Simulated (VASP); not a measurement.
# Co3Ni5BRu15 in VASP: notebook

The runs below take Co3Ni5BRu15 through single point, with PBE.

Program: VASP 6.6.1. These are calculated values, not measurements. Logs are shortened: lines on timing, memory, paths and dates and some standing lists are left out, and cuts for length are marked.

**1. The cell of the first run**

The cell holds a disordered packing, 24 atoms: a = 6.661 Å, b = 7.116 Å, c = 6.538 Å, α = 90.26°, β = 85.78°, γ = 82.93°.

**2. Single point, PBE**

File INCAR:

```
SYSTEM = Co3Ni5BRu15
PREC = Accurate
ENCUT = 420
EDIFF = 1E-6
ISMEAR = -1
SIGMA = 0.2887
LREAL = Auto
LASPH = .True.
NELM = 120
ALGO = Normal
ISIF = 2
LWAVE = .False.
LCHARG = .True.
GGA = PE
LELF = .True.
LVHAR = .True.
NBANDS = 163
ISYM = -1
GGA_COMPAT = .False.
```

File KPOINTS:

```
explicit points
1
Reciprocal
  0.25000000   0.25000000   0.25000000 1
```

File POSCAR:

```
Co3Ni5BRu15
1.0
    6.6433420000      0.4249620000      0.2441070000
    0.4249620000      7.1034400000     -0.0231330000
    0.2441070000     -0.0231330000      6.5337520000
Ru Ni Co B
15 5 3 1
Direct
    0.4185341832      0.3290715597      0.0728916997
    0.6354928749      0.3405377180      0.3349142116
    0.8573097406      0.6578263947      0.2485794057
    0.7053219955      0.2471111455      0.8119673636
    0.6520092326      0.0387367641      0.1731045316
    0.2797864675      0.1053897378      0.3668480447
    0.8115684635      0.9066496875      0.8154763120
    0.1547162682      0.1483968597      0.7883423706
    0.8757351796      0.1441896712      0.4668590807
    0.9407402415      0.3040769874      0.1450088609
    0.9425846841      0.5522053901      0.8448765193
    0.5951930289      0.6109460380      0.9552995323
    0.6644882635      0.5477481810      0.5916915460
    0.5087633048      0.0456870082      0.6416371778
    0.3367095861      0.3997446035      0.6420086231
    0.2800364932      0.8002542471      0.7482340030
   -0.0327037233      0.4254621152      0.4983256822
    1.0019949644      0.9580510618      0.1658677297
    0.2471589796      0.6738893946      0.0408099123
    0.0717935853      0.8329824675      0.4805915601
    0.3777080917      0.9792992043     -0.0033836700
    0.2363457256      0.4860712341      0.3162494750
    0.4182227743      0.7680311256      0.2830071844
    0.7847265055      0.8662583491      0.4737453949
```

Potentials or basis: VASP PAW PBE potentials, release 64 (Ru_pv, Ni, Co, B).

Launch:

```sh
cat potpaw_PBE.64/Ru_pv/POTCAR potpaw_PBE.64/Ni/POTCAR potpaw_PBE.64/Co/POTCAR potpaw_PBE.64/B/POTCAR > POTCAR
mpirun -np 1 vasp_std > vasp.out
```

OUTCAR:

```text
SYSTEM = Co3Ni5BRu15
   PREC = Accurate
   ENCUT = 420
   EDIFF = 1E-6
   ISMEAR = -1
   LREAL = Auto
   LASPH = .True.
   NELM = 120
   ISIF = 2
   GGA = PE
   ISYM = -1

 ion  position               nearest neighbor table
   1  0.419  0.329  0.073-  22 2.15   2 2.33   4 2.48  12 2.54   5 2.55  21 2.59  19 2.59   6 2.69
                            15 2.94   8 3.04  10 3.21
   2  0.635  0.341  0.335-   9 2.22  13 2.26  10 2.29   1 2.33   5 2.38  17 2.66  15 2.71  22 2.74
                             3 2.88  14 3.06   6 3.06  12 3.15  23 3.23   4 3.25
   3  0.857  0.658  0.249-  24 2.07  17 2.42  18 2.50  20 2.58  10 2.59  13 2.67  12 2.73  22 2.73
                            11 2.74  19 2.86   2 2.88  23 2.93   5 2.94   7 3.36
   4  0.705  0.247  0.812-  14 2.38   7 2.44   1 2.48   9 2.51  13 2.58  12 2.74   5 2.82  10 2.83
                            11 2.85  15 2.86   8 2.98  17 2.98  21 3.24   2 3.25
   5  0.652  0.039  0.173-  21 2.31  18 2.33   2 2.38  24 2.48   1 2.55   7 2.62   9 2.68   6 2.69
                            23 2.69   4 2.82  10 2.85   3 2.94  14 3.14
   6  0.280  0.105  0.367-  14 2.45  23 2.51  21 2.59  20 2.60  18 2.66   1 2.69   5 2.69   9 2.70
                            22 2.71   8 2.82  15 2.83  17 2.97  10 2.99   2 3.06
   7  0.812  0.907  0.815-  24 2.27   4 2.44  14 2.49  11 2.58   5 2.62  20 2.70  18 2.74  12 2.81
                             9 2.88   8 3.02  21 3.02  16 3.12  13 3.23   3 3.36
   8  0.155  0.148  0.788-  21 2.32  15 2.44  14 2.50  16 2.52  10 2.79   6 2.82   9 2.91  17 2.97
                             4 2.98  18 2.99   7 3.02   1 3.04  11 3.05  20 3.13
   9  0.876  0.144  0.467-  24 2.14  17 2.18   2 2.22  18 2.41  10 2.43  20 2.43   4 2.51   5 2.68
                             6 2.70  14 2.79   7 2.88   8 2.91  13 3.12
  10  0.941  0.304  0.145-   2 2.29   9 2.43  18 2.45  17 2.49   3 2.59  11 2.65  22 2.78   8 2.79
                             4 2.83   5 2.85   6 2.99   1 3.21  12 3.29
  11  0.943  0.552  0.845-  12 2.36  17 2.42  13 2.58   7 2.58  10 2.65  19 2.70   3 2.74   4 2.85
                            15 2.93   8 3.05  16 3.06
  12  0.595  0.611  0.955-  19 2.33  11 2.36  13 2.42   1 2.54  23 2.55   3 2.73   4 2.74  16 2.79
                             7 2.81  21 2.84   2 3.15  15 3.25  10 3.29
  13  0.664  0.548  0.592-  17 2.14   2 2.26  12 2.42  15 2.54  11 2.58   4 2.58  24 2.60   3 2.67
                            23 3.02  16 3.05   9 3.12   7 3.23
  14  0.509  0.046  0.642-  24 2.31   4 2.38   6 2.45  21 2.49   7 2.49   8 2.50  16 2.52  15 2.64
                             9 2.79   2 3.06   5 3.14  23 3.20
  15  0.337  0.400  0.642-  22 2.34   8 2.44  13 2.54  14 2.64  17 2.68   2 2.71   6 2.83   4 2.86
                            16 2.90  11 2.93   1 2.94  19 3.22  12 3.25
  16  0.280  0.800  0.748-  19 2.13  21 2.24  20 2.31   8 2.52  14 2.52  12 2.79  15 2.90  13 3.05
                            11 3.06   7 3.12
  17  0.967  0.425  0.498-  13 2.14  22 2.17   9 2.18   3 2.42  11 2.42  10 2.49   2 2.66  15 2.68
                             6 2.97   8 2.97   4 2.98  20 3.07
  18  0.002  0.958  0.166-  20 2.30   5 2.33   9 2.41  10 2.45   3 2.50  24 2.53  19 2.53   6 2.66
                            21 2.68   7 2.74   8 2.99  23 3.08
  19  0.247  0.674  0.041-  16 2.13  23 2.17  22 2.25  12 2.33  21 2.45  18 2.53   1 2.59  11 2.70
                             3 2.86  15 3.22
  20  0.072  0.833  0.481-  24 1.90  18 2.30  16 2.31   9 2.43  23 2.55   3 2.58   6 2.60   7 2.70
                            22 2.75  17 3.07   8 3.13
  21  0.378  0.979  0.997-  16 2.24   5 2.31   8 2.32  23 2.42  19 2.45  14 2.49   1 2.59   6 2.59
                            18 2.68  12 2.84   7 3.02   4 3.24
  22  0.236  0.486  0.316-   1 2.15  17 2.17  19 2.25  15 2.34  23 2.47   6 2.71   3 2.73   2 2.74
                            20 2.75  10 2.78
  23  0.418  0.768  0.283-  19 2.17  21 2.42  22 2.47   6 2.51  20 2.55  12 2.55   5 2.69   3 2.93
                            13 3.02  18 3.08  14 3.20   2 3.23
  24  0.785  0.866  0.474-  20 1.90   3 2.07   9 2.14   7 2.27  14 2.31   5 2.48  18 2.53  13 2.60

IMPORTANT INFORMATION: All symmetrisations will be switched off!
NOSYMM: (Re-)initialisation of all symmetry stuff for point group C_1.

----------------------------------------------------------------------------------------

                                     Primitive cell

  volume of cell :     306.7200

  direct lattice vectors                    reciprocal lattice vectors
     6.643342000  0.424962000  0.244107000     0.151315808 -0.009070956 -0.005685414
     0.424962000  7.103440000 -0.023133000    -0.009070956  0.141322264  0.000839256
     0.244107000 -0.023133000  6.533752000    -0.005685414  0.000839256  0.153266800

  length of vectors
     6.661394288  7.116177884  6.538351364     0.151694034  0.141615568  0.153374510

  position of ions in fractional coordinates (direct lattice)
     0.418534183  0.329071560  0.072891700
     0.635492875  0.340537718  0.334914212
     0.857309741  0.657826395  0.248579406
     0.705321996  0.247111145  0.811967364
     0.652009233  0.038736764  0.173104532
     0.279786468  0.105389738  0.366848045
[... 16 lines left out ...]
     0.418222774  0.768031126  0.283007184
     0.784726505  0.866258349  0.473745395

  ion indices of the primitive-cell ions
   primitive index   ion index
                 1           1
                 2           2
                 3           3
                 4           4
                 5           5
                 6           6
[... 16 lines left out ...]
                23          23
                24          24

----------------------------------------------------------------------------------------

 KPOINTS: explicit points

Read explicit list of k-points.

 Found      1 k-points:

 Following reciprocal coordinates:
            Coordinates               Weight
  0.250000  0.250000  0.250000      1.000000
   k-points           NKPTS =      1   k-points in BZ     NKDIM =      1   number of bands    NBANDS=    163
   number of dos      NEDOS =    301   number of ions     NIONS =     24
   total plane-waves  NPLWV = 110592
   dimension x,y,z NGX =    48 NGY =   48 NGZ =   48
   dimension x,y,z NGXF=    96 NGYF=   96 NGZF=   96
   ions per type =              15   5   3   1
   NGX,Y,Z   is equivalent  to a cutoff of  11.98, 11.21, 12.20 a.u.
   NGXF,Y,Z  is equivalent  to a cutoff of  23.96, 22.43, 24.41 a.u.
 SYSTEM =  Co3Ni5BRu15
   PREC   = accura    normal or accurate (medium, high low for compatibility)
   ISTART =      0    job   : 0-new  1-cont  2-samecut
   ICHARG =      2    charge: 1-file 2-atom 10-const
   ISPIN  =      1    spin polarized calculation?
   LNONCOLLINEAR =      F non collinear calculations
   LSORBIT =      F    spin-orbit coupling
   LASPH  =      T    aspherical Exc in radial PAW
   ENCUT  =  420.0 eV  30.87 Ry    5.56 a.u.  11.13 11.89 10.93*2*pi/ulx,y,z
   NELM   =    120;   NELMIN=  2; NELMDL= -5     # of ELM steps
   EDIFF  = 0.1E-05   stopping-criterion for ELM
   LREAL  =      T    real-space projection
   EDIFFG = 0.1E-04   stopping-criterion for IOM
   NSW    =      0    number of steps for IOM
   IBRION =     -1    ionic relax: 0-MD 1-quasi-New 2-CG
   NFREE  =      0    steps in history (QN), initial steepest desc. (CG)
   ISIF   =      2    stress and relaxation
   ISYM   =     -1    0-nonsym 1-usesym 2-fastsym
   POTIM  = 0.5000    time-step for ionic-motion
   TEBEG  =    0.0;   TEEND  =   0.0 temperature during run
   PSTRESS=    0.0 pullay stress
   NELECT =     290.0000    total number of electrons
   NUPDOWN=      -1.0000    fix difference up-down
   EMIN   =  10.00;   EMAX   =-10.00  energy-range for DOS
   EFERMI =   0.00;   METHOD = LEGACY
   ISMEAR =    -1;   SIGMA  =   0.29  broadening in eV -4-tet -1-fermi 0-gaus
   EFERMI_NEDOS =   21; number of points for ismear=-14 and -15
   IALGO  =     38    algorithm
   IMIX   =      4    mixing-type and parameters
     AMIX     =   0.40;   BMIX     =  1.00
     AMIX_MAG =   1.60;   BMIX_MAG =  1.00
  volume/ion in A,a.u.               =      12.78        86.24
  Fermi-wavevector in a.u.,A,eV,Ry     =   1.606794  3.036400 35.127335  2.581786
  Thomas-Fermi vector in A             =   2.702925
   LORBIT       =      0    0 simple, 1 ext, 2 COOP (PROOUT), +10 PAW based schemes
   GGA     = PE    functional components
   LHFCALC =     F    Hartree Fock is set to
   AEXX    =    0.0000 exact exchange contribution
   IVDW    =     0    specifies the selected vdW correction
   LEPSILON=     F    determine dielectric tensor
   LRPA    =     F    only Hartree local field effects (RPA)
 non-spin polarized calculation
  energy-cutoff  :      420.00
  volume of cell :      306.72
 maximum number of plane-waves:      6002
 NGX is ok and might be reduce to    48
   NGX = 23   NGY = 23   NGZ = 21

 number of electron     290.0000079 magnetization

 Free energy of the ion-electron system (eV)
  ---------------------------------------------------
  ext. energy  EPLUGINS =         0.00000000
  ---------------------------------------------------
  free energy    TOTEN  =      -181.72696059 eV

  energy without entropy =     -173.06576928  energy(sigma->0) =     -177.39636493

 E-fermi :  11.4375     XC(G=0): -13.5501

 val. band max:       11.3632892833   @ k =   0.2500   0.2500   0.2500
 cond. band min:      11.4657639061   @ k =   0.2500   0.2500   0.2500
 fundamental gap:      0.1024746228
 Fermi energy:        11.4375196185

 k-point     1 :       0.2500    0.2500    0.2500
  band No.  band energies     occupation
      1     -33.0764      2.00000
      2     -32.9607      2.00000
      3     -32.4263      2.00000
      4     -32.3482      2.00000
      5     -32.2024      2.00000
      6     -32.1629      2.00000
[... 149 lines left out ...]
    156      12.0860      0.19133
    157      12.1397      0.16151
 [bands above 157 left out]

------------------------ aborting loop because EDIFF is reached ----------------------------------------

  FORCE on cell =-STRESS in cart. coord.  units (eV):
  Direction    XX          YY          ZZ          XY          YZ          ZX
  --------------------------------------------------------------------------------------
  -------------------------------------------------------------------------------------
  Total       44.9543373     38.3124813     47.8485115     -5.9331427      5.9027401      0.0190182
  in kB      234.8227271    200.1284387    249.9406871    -30.9922656     30.8334551      0.0993430
  external PRESSURE =     228.2972843 kB  Pullay stress =       0.0000000 kB

 VOLUME and BASIS-vectors are now :
 -----------------------------------------------------------------------------
  energy-cutoff  :      420.00
  volume of cell :      306.72
      direct lattice vectors                 reciprocal lattice vectors
     6.643342000  0.424962000  0.244107000     0.151315808 -0.009070956 -0.005685414
     0.424962000  7.103440000 -0.023133000    -0.009070956  0.141322264  0.000839256
     0.244107000 -0.023133000  6.533752000    -0.005685414  0.000839256  0.153266800

 POSITION                                       TOTAL-FORCE (eV/Angst)
 -----------------------------------------------------------------------------------
      2.93810      2.51371      0.57081        -3.150147     -1.913614     -4.015381
      4.44827      2.68130      2.33550        -5.147639      3.865959     -0.299496
      6.03563      5.03140      1.81821        -0.643384      0.745563     -1.438370
      4.98892      2.03629      5.47165         1.441702      3.427383      2.175328
      4.39024      0.54824      1.28929         0.444911     -2.433588      0.082026
      1.99305      0.85904      2.46275        -1.439450      0.636282     -0.835155
[... 16 lines left out ...]
      3.17386      5.62685      1.93342         1.489946      0.367661      2.287802
      5.69698      6.47593      3.26685        -2.121827     -0.615099      0.086198
 -----------------------------------------------------------------------------------
    total drift:                                0.009478      0.001183      0.006632

  FREE ENERGIE OF THE ION-ELECTRON SYSTEM (eV)
  ---------------------------------------------------
  free  energy   TOTEN  =      -181.7269605869 eV

  energy  without entropy=     -173.0657692754  energy(sigma->0) =     -177.39636493
```

Run time: 9.7 min. Hardware: 1 thread of Intel Xeon 8259CL, shared host; peak memory 0.36 GiB.

Results:

```yaml
Free_energy: -181.7270 eV
Pressure: 22.8 GPa
Largest_force: 7.669 eV/Å
```

Forces in eV/Å, atoms in the order of the input:
```
Ru  -3.150 -1.914 -4.015
Ru  -5.148  3.866 -0.299
Ru  -0.643  0.746 -1.438
Ru   1.442  3.427  2.175
Ru   0.445 -2.434  0.082
Ru  -1.439  0.636 -0.835
Ru   1.777 -2.116 -0.131
Ru  -2.846  0.716  0.138
Ru   1.973 -6.521  3.520
Ru   3.860  0.057 -4.253
Ru   3.372 -0.242 -0.021
Ru  -0.743  0.445  1.695
Ru  -2.917  6.259  1.699
Ru   0.304 -1.227 -1.096
Ru  -0.332  1.000  0.991
Ni   0.011 -0.707 -2.496
Ni   4.430  0.845  1.430
Ni   2.455 -0.795 -2.171
Ni  -3.378 -0.745  0.043
Ni   1.667 -1.674  0.745
Co   0.001 -0.941  0.821
Co  -0.509  1.565  1.043
Co   1.490  0.368  2.288
B   -2.122 -0.615  0.086
```

Stress tensor (GPa, compression positive):
```
23.48 -3.10  0.01
-3.10 20.01  3.08
 0.01  3.08 24.99
```

Levels at points of the mesh, in eV from the Fermi level:
```
           k point  band 142  band 143  band 144  band 145  band 146  band 147  band 148  band 149
(0.25, 0.25, 0.25)     -0.26     -0.14     -0.11     -0.07      0.03      0.06      0.13      0.21
```

Caveat: the highest band isn't always empty, so the run may have too few bands; the atoms stand as in a frame of molecular dynamics; so wide a smearing shifts energies and pressures. Spin polarisation is off, so any magnetic state and its effect on volume and gap are missing.

**3. Single point, PBE**

File INCAR:

```
  PREC = Accurate
  ENCUT = 420
  EDIFF = 1E-6
  ISMEAR = -1
  SIGMA = 0.2887
  LREAL = Auto
  LASPH = True
  NELM = 120
  ALGO = Normal
  ISIF = 2
  LWAVE = False
  LCHARG = False
  GGA = PE
  ISYM = -1
  NBANDS = 163
  GGA_COMPAT = False
```

KPOINTS is that of step 2.

File POSCAR:

```
Co3Ni5BRu15
1.0
    6.6433420000      0.4249620000      0.2441070000
    0.4249620000      7.1034400000     -0.0231330000
    0.2441070000     -0.0231330000      6.5337520000
Ru Ni Co B
15 5 3 1
Direct
    0.3943083591      0.3557722705      0.0628127069
    0.6426530717      0.3454119566      0.3645979066
    0.8919110534      0.6746916209      0.2376152186
    0.7246373901      0.2293659132      0.8231685044
    0.6611804504     -0.0063721525      0.1695570656
    0.2595063656      0.1155825323      0.3461690083
    0.8276144167      0.8763928023      0.7826639460
    0.1041173965      0.1602597172      0.8140415343
    0.8939025089      0.1128096344      0.4708021923
    0.9959875977      0.3084445078      0.1455901146
    0.9478408607      0.5610559062      0.8568847298
    0.5662245083      0.6425962186      0.9994632199
    0.6541088434      0.5482883282      0.6210454585
    0.5097478929      0.0358532240      0.6131374995
    0.2988843665      0.3778193764      0.6645817487
    0.2623108176      0.8093658151      0.7560037713
    0.0196650595      0.4266165065      0.5035516409
    1.0431239705      0.9382534296      0.1356932056
    0.1953916230      0.6794259186      0.0967994648
    0.0791777030      0.8042489640      0.4746369100
    0.3543221071      0.9946793203      0.0094800675
    0.2258737724      0.5181818050      0.3364946712
    0.4676650736      0.7408700200      0.3282592036
    0.7106799964      0.8647631157      0.4509099218
```

Potentials or basis: VASP PAW PBE potentials, release 64 (Ru_pv, Ni, Co, B).

Launch:

```sh
cat potpaw_PBE.64/Ru_pv/POTCAR potpaw_PBE.64/Ni/POTCAR potpaw_PBE.64/Co/POTCAR potpaw_PBE.64/B/POTCAR > POTCAR
mpirun -np 1 vasp_std > vasp.out
```

Wall time 9 min (1 thread of Intel Xeon 8259CL, shared host); peak memory 0.36 GiB.

Results (log left out):

- Free energy: -182.6747 eV
- Pressure: 19.1 GPa
- Largest force: 8.324 eV/Å

Forces on the atoms (eV/Å):
```
Ru  -0.252 -2.024 -1.265
Ru  -2.386 -0.440 -2.827
Ru  -6.064 -2.839  0.907
Ru  -0.728  1.904  1.706
Ru   0.364  1.321 -0.695
Ru   1.063  0.191  0.408
Ru   0.188  0.323 -0.092
Ru  -0.397 -1.070 -0.808
Ru  -0.248 -1.102  0.743
Ru  -1.038  0.401 -0.355
Ru   1.033 -1.796  0.001
Ru   1.074  0.261 -1.000
Ru  -0.360  3.569  1.159
Ru  -1.407  0.672  1.407
Ru   4.506  1.541  0.968
Ni   0.181 -1.066 -0.217
Ni  -7.314 -2.197  3.312
Ni  -2.001  4.747 -0.578
Ni   4.409 -0.028 -6.055
Ni   1.105  0.372  0.910
Co   1.701 -0.776 -0.622
Co   6.023 -0.806  0.883
Co  -0.827  0.679  1.922
B    1.375 -1.836  0.190
```

Stress tensor (GPa, compression positive):
```
20.86 -3.14 -2.04
-3.14 16.01 -0.41
-2.04 -0.41 20.48
```

Levels at points of the mesh, in eV from the Fermi level:
```csv
k point,band 143,band 144,band 145,band 146,band 147,band 148,band 149,band 150
"(0.25, 0.25, 0.25)",-0.17,-0.14,-0.09,0.00,0.06,0.11,0.17,0.26
```

Caveat: the highest band isn't always empty, so the run may have too few bands; the atoms stand as in a frame of molecular dynamics; so wide a smearing shifts energies and pressures. Spin polarisation is off, so any magnetic state and its effect on volume and gap are missing.

(Continued in part 2 of 2.)

A second look at the settings:

The output of the VASP runs behind these results holds a warning:

```
Your highest band is occupied at some k-points! Unless you are
performing a calculation for an insulator or semiconductor, without
unoccupied bands, you have included TOO FEW BANDS!! Please increase
the parameter NBANDS in file INCAR to ensure that the highest band
is unoccupied at all k-points. It is always recommended to include
a few unoccupied bands to accelerate the convergence of
molecular-dynamics runs (even for insulators or semiconductors),
since the presence of unoccupied bands improves wavefunction
prediction and helps to suppress 'band-crossings'.
```

With so few bands the highest one wasn't always empty. A run without an empty band can't tell whether further states should be occupied, and if they should, its results are off.

Each run in the table below was done again with the change shown and all else as before. The warning no longer appears.

| run | change | quantity | first run | second run |
| --- | --- | --- | --- | --- |
| step 2: Co3Ni5BRu15, PBE, 1×1×1 mesh, LELF .TRUE., LVHAR .TRUE. | NBANDS 163 → 229 | energy per atom, σ → 0 (eV) | -7.3915 | -7.3899 |
| step 3: Co3Ni5BRu15, PBE, 1×1×1 mesh | NBANDS 163 → 229 | energy per atom, σ → 0 (eV) | -7.4256 | -7.4241 |

The values in the table hardly move, which could only be known by checking.

All runs used VASP 6.6.1, the later ones in a build with local bug fixes. The second runs took 212 s to 248 s each on one core of an Intel Xeon, on a shared host.
